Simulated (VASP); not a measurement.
# Quasiparticle energies of GaN in VASP, part 3 of 3

Wanted: how far GW moves the Kohn-Sham levels of GaN. The cell is of the zinc-blende type, one of the forms listed for this formula, which need not be the common one. The start is a computed cell from the Materials Project.

VASP 6.6.1, plane waves and PAW; the level of theory is named at each step.

So far, quasiparticle gap on the mesh (eV): step 4 (G0W0, k-mesh 4×4×4) 2.72; step 7 (k-mesh 6×6×6) 2.82.

**9. Empty bands, k-mesh 8×8×8**

Level of this step: PBE; plane waves and PAW (Ga_d_GW, N_GW) (VASP).

The empty bands are made again, for the run that follows.

Input file INCAR:

```
SYSTEM = GaN
PREC = Accurate
ENCUT = 450
ISMEAR = 0
SIGMA = 0.01
LREAL = .FALSE.
GGA = PE
NBANDS = 56
ALGO = Exact
NELM = 1
LWAVE = .TRUE.
LCHARG = .FALSE.
LOPTICS = .TRUE.
NEDOS = 1000
CSHIFT = 0.1
```

Input file POSCAR:

```
GaN
1.0
    0.0000000000      2.2535006075      2.2535006075
    2.2535006075      0.0000000000      2.2535006075
    2.2535006075      2.2535006075      0.0000000000
Ga N
1 1
Direct
    0.0000000000      0.0000000000      0.0000000000
    0.7500000000      0.7500000000      0.7500000000
```

Input file KPOINTS:

```
Automatic mesh
0
Gamma
8 8 8
0 0 0
```

The projector-augmented-wave data sets are Ga_d_GW and N_GW (PBE family, release 64).

Started as:

```sh
$ mpirun -np 8 vasp_std
```

The program printed:

```text
[... set-up lines as in an earlier step ...]
 entering main loop
       N       E                     dE             d eps       ncg     rms          rms(c)
DIA:   1    -0.121288784331E+02   -0.12129E+02    0.00000E+00     0   0.000E+00
   1 F= -.12128878E+02 E0= -.12128878E+02  d E =-.110166E-19
 writing wavefunctions
 optical routines
 imaginary and real dielectric function
 recalculating local potential from charge density
 direction            1
 direction            2
 direction            3
```

The job ended after 5.6 s (8 MPI ranks of Intel Xeon Platinum 8488C (Sapphire Rapids), shared host; peak memory 1 GiB).

Parts of OUTCAR (step 9):

```text
  Total        0.4984995      0.4984995      0.4984995      0.0000000      0.0000000      0.0000000
  in kB       34.8957309     34.8957309     34.8957309      0.0000000      0.0000000      0.0000000
  external PRESSURE =      34.8957309 kB  Pullay stress =       0.0000000 kB

  FREE ENERGIE OF THE ION-ELECTRON SYSTEM (eV)
  ---------------------------------------------------
  free  energy   TOTEN  =       -12.1288784331 eV

  energy  without entropy=      -12.1288784331  energy(sigma->0) =      -12.12887843

[... 2 parts as in an earlier step ...]

[... 2 further parts left out ...]
[key lines of the parts left out:]
E-fermi :   5.1531
```

**10. G0W0, k-mesh 8×8×8**

This step: G0W0 on PBE; plane waves and PAW (Ga_d_GW, N_GW) (VASP 6.6.1).

The mesh goes to 8×8×8.

Input file INCAR:

```
SYSTEM = GaN
PREC = Accurate
ENCUT = 450
ISMEAR = 0
SIGMA = 0.01
LREAL = .FALSE.
GGA = PE
NBANDS = 56
ALGO = EVGW0
NELMGW = 1
ENCUTGW = 100
NOMEGA = 48
PRECFOCK = Fast
NBANDSGW = 24
LWAVE = .FALSE.
LCHARG = .FALSE.
```

POSCAR is that of step 9.

KPOINTS is that of step 9.

Started as:

```sh
$ mpirun -np 8 vasp_std
```

The program printed:

```text
[banner, memory and clock lines left out]
running    8 mpi-ranks, on    1 nodes
[...]
[... a notice as in an earlier step ...]

 [... a notice as in an earlier step ...]

 LDA part: xc-table for (Slater+PW92), standard interpolation
 found WAVECAR, reading the header
 POSCAR, INCAR and KPOINTS ok, starting setup
[...]
reading WAVECAR
 the WAVECAR file was read successfully
 initial charge from wavefunction
 available memory per node:     61.71 GB, setting MAXMEM to     63188

 The Fermi energy was updated, please check that it is located mid-gap
 values below the HOMO (VB) or above the LUMO (CB) will cause erroneous energies
 E-fermi :   5.9555

 calculate exact exchange contribution
 the WAVEDER file was read successfully
energies w=
    0.000    0.000    0.674    0.000    1.345    0.000    2.010    0.000
    2.668    0.000    3.317    0.000    3.955    0.000    4.581    0.000
    5.196    0.000    5.800    0.000    6.393    0.000    6.976    0.000
[...]
total number of BLAS operations        633.49 Gflops
NQ=  25    0.5000    0.3750    0.1250,
|.........|.........|.........|.........|.........|.........|.........|.........
 performed      30030000 updates of chi_q(r,r)
 total number of BLAS operations        662.68 Gflops
NQ=  26   -0.3750    0.3750    0.1250,
|.........|.........|.........|.........|.........|.........|.........|.........
 performed      31839000 updates of chi_q(r,r)
 total number of BLAS operations        700.33 Gflops
NQ=  27   -0.2500    0.3750    0.1250,
|.........|.........|.........|.........|.........|.........|.........|.........
 performed      33325000 updates of chi_q(r,r)
 total number of BLAS operations        731.27 Gflops
NQ=  28   -0.3750    0.5000    0.1250,
|.........|.........|.........|.........|.........|.........|.........|.........
 performed      34502000 updates of chi_q(r,r)
 total number of BLAS operations        754.83 Gflops
NQ=  29   -0.2500    0.5000    0.2500,
|.........|.........|.........|.........|.........|.........|.........|.........
 performed      35354000 updates of chi_q(r,r)
 total number of BLAS operations        776.21 Gflops
 resolving degeneracies of screened two electron integrals

 calculate QP shifts <psi_nk| G(iteration)W_0 |psi_nk>: iteration 1
 entering main loop
```

Run time: 2.5 min. Hardware: 8 MPI ranks; peak memory 2.1 GiB.

OUTCAR, selected parts (step 10):

```text
 QP shifts <psi_nk| G(iteration)W_0 |psi_nk>: iteration 1
 for sc-GW calculations column KS-energies equals QP-energies in previous step
 and V_xc(KS)=  KS-energies - (<T + V_ion + V_H > + <T+V_H+V_ion>^1  + <V_x>^1)
 k-point   1 :       0.0000    0.0000    0.0000
  band No.  KS-energies  QP-energies   sigma(KS)   V_xc(KS)     V^pw_x(r,r')   Z            occupation Imag(sigma)
    ...
      6      -8.0768     -11.5102     -26.4606     -21.8075     -35.1848       0.7379       2.0000       0.1614
      7       5.0934       4.7494     -18.1789     -17.7322     -21.2804       0.7702       2.0000       0.0767
      8       5.0934       4.7494     -18.1789     -17.7322     -21.2804       0.7702       2.0000       0.0767
      9       5.0934       4.7494     -18.1789     -17.7322     -21.2804       0.7702       2.0000       0.0767
     10       6.8177       7.5718     -12.4210     -13.3587      -9.2287       0.8043       0.0000      -0.0548
     11      15.3893      16.2731     -10.3199     -11.4292      -5.3816       0.7967       0.0000      -0.1255
     12      15.3893      16.2731     -10.3199     -11.4292      -5.3816       0.7967       0.0000      -0.1255
     13      15.3893      16.2731     -10.3199     -11.4292      -5.3816       0.7967       0.0000      -0.1255
    ...

[... 1 part as in an earlier step ...]

[... 2 further parts left out ...]
[key lines of the parts left out:]
E-fermi :   5.9555
```

The gap is now 2.822 eV, +5 meV against the GW run before. Spin-orbit coupling is left out.

**11. Summary**

This step: GW series: G0W0 on PBE; plane waves and PAW (VASP 6.6.1).

Derived from the runs above.

Cost is wall time times ranks on a shared host, with the step that makes the empty bands. GW runs:

| level | bands | ENCUTGW (eV) | NOMEGA | k mesh | starting gap (eV) | quasiparticle gap (eV) | direct gap (eV) | cost (core minutes) |
| --- | --- | --- | --- | --- | --- | --- | --- | --- |
| G0W0 | 56 | 100 | 48 | 4x4x4 | 1.705 | 2.716 | 2.716 | 1.63 |
| G0W0 | 56 | 100 | 48 | 6x6x6 | 1.722 | 2.818 | 2.818 | 5.71 |
| G0W0 | 56 | 100 | 48 | 8x8x8 | 1.724 | 2.822 | 2.822 | 20.75 |

**12. Outcome**

```yaml
g0w0_on_pbe_56_bands_encutgw_100_ev_nomega_48_mesh_8x8x8: 1.724 → 2.822 eV
g0w0_on_pbe_56_bands_encutgw_100_ev_nomega_48_mesh_4x4x4: 1.705 → 2.716 eV
```

In words: G0W0 gives a quasiparticle gap of 2.822 eV on the mesh, 1.10 eV over the PBE gap on the same mesh. On mesh and path the starting valence top lies at Γ and the conduction bottom at Γ, so the starting gap is direct. Both points lie on the GW mesh. The steps of the series move the gap by +101, +5 meV; the last costs 3.6 times the one before. The last step lies within a tolerance of 30 meV, picked for this account, and the last two together move the gap by +106 meV. Every mesh holds the starting band edges. Bands and response cutoff weren't varied. In Ga_d_GW the d shell is in the valence without all the semicore s and p states of the same shell; those stay frozen in the core, and how far that moves the GW gap wasn't tested here. Spin-orbit coupling is left out; with Ga in the cell it can split or shift band edges, by an amount that depends on which atoms form them and isn't tested here. The given cell is kept, although it stands at +3.5 GPa at PBE and ENCUT = 450 eV, which holds the mismatch of the given cell with this functional, any error of the entry itself and any basis-set error. Not tabulated here, as repeats of values shown or as unfit to read for their mesh, reference level or band range: eps2 curves (empty bands); eps1 curves and static values (empty bands); gaps (empty bands).

**Rerun on a finer frequency grid**

The main run discussed here is from an earlier part, so its input isn't shown above.

The frequency grid of the run of G0W0 on PBE for GaN with 56 bands and a gap of 2.716 eV drew no warning, which doesn't mean that it is fine enough. NOMEGA = 48 has to cover frequencies up to 213 eV, and near 10 eV its points are 0.62 eV apart. A coarse grid also brings a wide broadening, because the default CSHIFT goes as OMEGAMAX/NOMEGA, and that shifts the quasiparticle levels.

The cure is more frequencies, with the end of the grid's dense part (OMEGAMAX) set by hand. CSHIFT is fixed as well, or the broadening would change with every grid. After a fresh ground state and empty bands, the GW step runs with these changes:

```diff
-NOMEGA = 48
+NOMEGA = 384
+MAXMEM = 1400
+OMEGAMAX = 30
+CSHIFT = 0.2
```

MAXMEM only caps each rank's memory. Started by `mpirun -np 4 vasp_std`, it gives these band edges in OUTCAR:

```text
 k-point   1 :       0.0000    0.0000    0.0000
  band No.  KS-energies  QP-energies   sigma(KS)   V_xc(KS)     V^pw_x(r,r')   Z            occupation Imag(sigma)
    ...
      9       5.1406       4.8612     -18.1025     -17.7293     -21.5295       0.7487       2.0000       0.0424
     10       6.8453       7.5356     -12.4663     -13.3575      -8.7499       0.7745       0.0000      -0.0426
```

All runs of the test:

| run | NOMEGA | OMEGAMAX (eV) | CSHIFT (eV) | spacing near 10 eV (eV) | gap (eV) | wall time |
| --- | --- | --- | --- | --- | --- | --- |
| first run | 48 | default | default | 0.62 | 2.716 | 8.8 s |
| the same again | 48 | default | default | 0.62 | 2.716 | 21 s |
| test | 192 | 30 | 0.4 | 0.30 | 2.701 | 21 s |
| test | 192 | 30 | 0.2 | 0.30 | 2.671 | 20 s |
| rerun | 384 | 30 | 0.2 | 0.15 | 2.674 | 23 s |

Doubling the grid from 192 to 384 points moves the gap by 4 meV. Halving the broadening from 0.4 to 0.2 eV moves it by 31 meV. The rerun is thus converged in the frequency integration to about 0.03 eV. Differences are taken before rounding. The first run was on 8 MPI ranks of Intel Xeon Platinum 8488C (Sapphire Rapids), shared host. The new runs used another build of VASP 6.6.1, on 4 MPI ranks of AMD EPYC (Zen 3) in a virtual machine, shared host.

Each of these GW runs was repeated in this way:

| run | first gap (eV) | rerun (eV) | change (eV) | NOMEGA | last doubling (eV) | wall time, on various hosts |
| --- | --- | --- | --- | --- | --- | --- |
| G0W0 on PBE, 4×4×4 mesh | 2.716 | 2.674 | -0.042 | 48 → 384 | +0.004 | 8.8 s (8 ranks) → 23 s (4 ranks) |
| G0W0 on PBE, 6×6×6 mesh | 2.818 | 2.790 | -0.027 | 48 → 384 | +0.001 | 38 s (8 ranks) → 4.7 min (8 ranks) |
| G0W0 on PBE, 8×8×8 mesh (step 10) | 2.822 | 2.809 | -0.014 | 48 → 384 | +0.002 | 2.5 min (8 ranks) → 4.4 min (8 ranks) |

The coarse grids put every gap too high, by 0.01 to 0.04 eV. The reruns' values replace them. Differences between these gaps change by up to 0.028 eV. Any other number above that rests on the quasiparticle levels is still that of the coarse grid. The reruns keep the bands, response cutoff and k mesh of the first, so they say nothing about convergence in those.

[Lines on the potential files, build, host, timing and source positions are cut from VASP's logs without a mark.]

[Logs are printed without paths, hosts, clocks, repeated set-up lines and the standing remarks that a program may print on its own settings, such as how far it seeks lower states.]

[Hosts, paths, dates, database ids (printed as entryN), source tags and the programs' standing remarks are cut or masked in the printed files.]

[Pressures printed for these runs are not shown converged in the cutoff: they can be off by several GPa and have the wrong sign.]

[In band tables of VASP the shares of atoms and orbitals are scaled to a sum of 1 inside the atoms' spheres.]
